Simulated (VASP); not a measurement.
MgO, 2 atoms in the cell. Symmetry: Fm-3m, No. 225, cubic system. Conventional cell: a = 4.159 Å, b = 4.159 Å, c = 4.159 Å, α = 90.00°, β = 90.00°, γ = 90.00°. Within 2.8 Å of Mg (site symmetry m-3m) lie 6 O at 2.08 Å. Within 2.8 Å of O (site symmetry m-3m) lie 6 Mg at 2.08 Å. 

- Program: VASP 6.6.1
- Task: single point
- Functional: LDA
- Potentials or basis: VASP PAW LDA potentials, release 64 (Mg_sv, O)
- Cutoff: 600 eV
- k mesh: 14 × 14 × 14
- Occupations: fermi-dirac, width 0.05 eV
- Spin: no spin polarisation
- Dipole correction: no
- Further INCAR settings: ALGO = Normal; EDIFF = 1e-06; NBANDS = 15

Potentials or basis: VASP PAW LDA potentials, release 64 (Mg_sv, O).

Launch:

```bash
$ cat potpaw_LDA.64/Mg_sv/POTCAR potpaw_LDA.64/O/POTCAR > POTCAR
$ mpirun -np 1 vasp_std > vasp.out
```

Hardware: 1 thread of Intel(R) Xeon(R) Platinum 8375C CPU @ 2.90GHz (Ice Lake), with other jobs on the host.

Problem. Estimate the wall time of this run.

Solution. Wall time 23 s on 1 thread of Intel(R) Xeon(R) Platinum 8375C CPU @ 2.90GHz (Ice Lake), with other jobs on the host, peak memory 0.14 GiB. Counts: scf iterations 12, k points 104.

Refining the calculation:

A setting needs another look in the VASP run above. ENCUT = 600 eV leaves little margin over the default cutoff (ENMAX) of the Mg_sv potential. An incomplete basis shows most in the stress, where it acts as a false pressure (Pulay stress), and so also in a relaxed cell. The usual choice for stresses is about 1.3 times the largest ENMAX.

So the calculation was run again with this line in the INCAR, all else as before:

```
ENCUT = 650
```

|  | first run | second run |
| --- | --- | --- |
| pressure (GPa) | 0.39 | 0.00 |

With the change the pressure falls by 0.39 GPa. As far as this setting goes, the second run's values are the better ones. The other settings and the input cell are as before, and weren't tested.

Both runs used VASP 6.6.1, the later one in a build with local bug fixes that don't change this comparison. The second took 16 s on one core of an Intel Xeon Platinum 8375C, on a shared host.
